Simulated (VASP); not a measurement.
A run of VASP 6.6.1 is set up as follows.

POSCAR

```
Si
1.0
   -0.0408317834      2.7221188957      2.7221188957
    2.7221188957     -0.0408317834      2.7221188957
    2.6812871123      2.6812871123      0.0000000000
Si
2
Direct
   -0.0018816685     -0.0018816685      0.0018816685
    0.2518816685      0.2518816685      0.2481183315
```

File INCAR.step1:

```
ALGO     = Normal         # electronic algorithm
EDIFF    = 1E-8           # SCF threshold, eV
ENCUT    = 500            # plane-wave cutoff, eV
GGA      = PE             # functional
ISMEAR   = 0              # smearing method
LASPH    = True           # aspherical terms in the spheres
LCHARG   = False          # write CHGCAR
LREAL    = False          # projectors in reciprocal space
LWAVE    = True           # write WAVECAR
NELM     = 100            # most SCF steps
PREC     = Accurate       # precision mode
SIGMA    = 0.01           # smearing width, eV
```

The input INCAR.step2:

```
ALGO     = Exact          # electronic algorithm
EDIFF    = 1E-8           # SCF threshold, eV
ENCUT    = 500            # plane-wave cutoff, eV
GGA      = PE             # functional
ISMEAR   = 0              # smearing method
ISTART   = 1            
LASPH    = True           # aspherical terms in the spheres
LCHARG   = False          # write CHGCAR
LOPTICS  = True           # frequency-dependent dielectric function
LREAL    = False          # projectors in reciprocal space
LWAVE    = True           # write WAVECAR
NBANDS   = 172            # bands
NELM     = 1              # most SCF steps
PREC     = Accurate       # precision mode
SIGMA    = 0.01           # smearing width, eV
```

INCAR.step3

```
ALGO     = EVGW0          # electronic algorithm
EDIFF    = 1E-8           # SCF threshold, eV
ENCUT    = 500            # plane-wave cutoff, eV
ENCUTGW  = 150.0          # cutoff of the response function
GGA      = PE             # functional
ISMEAR   = 0              # smearing method
ISTART   = 1            
LASPH    = True           # aspherical terms in the spheres
LCHARG   = False          # write CHGCAR
LREAL    = False          # projectors in reciprocal space
LWAVE    = False          # write WAVECAR
NBANDS   = 172            # bands
NBANDSGW = 12           
NELMGW   = 1            
NOMEGA   = 96             # frequency points
OMEGAMAX = 30           
PREC     = Accurate       # precision mode
PRECFOCK = Fast         
SIGMA    = 0.01           # smearing width, eV
```

KPOINTS

```
k-points
0
Gamma
  4 4 4
```

Potentials or basis: VASP PAW PBE potentials, release 64 (Si_GW).

Launch:

```bash
$ cat potpaw_PBE.64/Si_GW/POTCAR > POTCAR
$ cp INCAR.step1 INCAR
$ mpirun -np 1 vasp_std > vasp.out
$ cp INCAR.step2 INCAR
$ mpirun -np 1 vasp_std > vasp.out
$ cp INCAR.step3 INCAR
$ mpirun -np 1 vasp_std > vasp.out
```

Question: Predict the quasiparticle gap.

Answer: 0.85 eV.

Question: Estimate the least direct quasiparticle gap.

Answer: 2.88 eV.

Question: What does it give for the band gap of the starting levels on the mesh?

Answer: 0.35 eV.

Caveat: the k points lie up to 0.50 Å⁻¹ apart; screening cutoff and mesh are small and nothing is extrapolated, so the quasiparticle values aren't converged.

Run time: the VASP run behind this (2 atoms in its input) took 7.6 min of wall time on one MPI rank of Intel Xeon 8259CL. The host was shared, so the time is rough.

A closer look at the VASP input:

The output of the VASP run above holds a warning:

```
Automatic setting of frequency mesh for GW failed. Frequency mesh
properly not suitable for determining QP energies. Consider
increasing number of kpoints.
```

The frequency grid, with NOMEGA = 96 and OMEGAMAX = 30, is too coarse for a Kohn–Sham gap of 0.35 eV. The warning speaks of k-points, but it appears when OMEGAMAX/NOMEGA is more than about half the Kohn–Sham gap, and a denser frequency grid ends it on the same k mesh.

The run was repeated with this line in the INCAR, and nothing else changed:

```
NOMEGA = 192
```

The warning no longer appears. A third run, with NOMEGA = 288, tests whether that is enough.

|  | first run | second run | third run |
| --- | --- | --- | --- |
| quasiparticle gap (eV) | 0.85 | 0.84 | 0.84 |
| least direct quasiparticle gap (eV) | 2.88 | 2.87 | 2.87 |

Here the coarse grid did little harm: the three values of the gap lie within 0.01 eV, and those of the direct gap within 0.01 eV. That could only be known by checking. The k mesh, the bands and the response cutoff are unchanged, so this says nothing about their convergence.

All runs used VASP 6.6.1, the later ones in a build with local bug fixes that don't change this comparison. The second took 226 s on one core of an Intel Xeon 6975P-C, on a shared host.
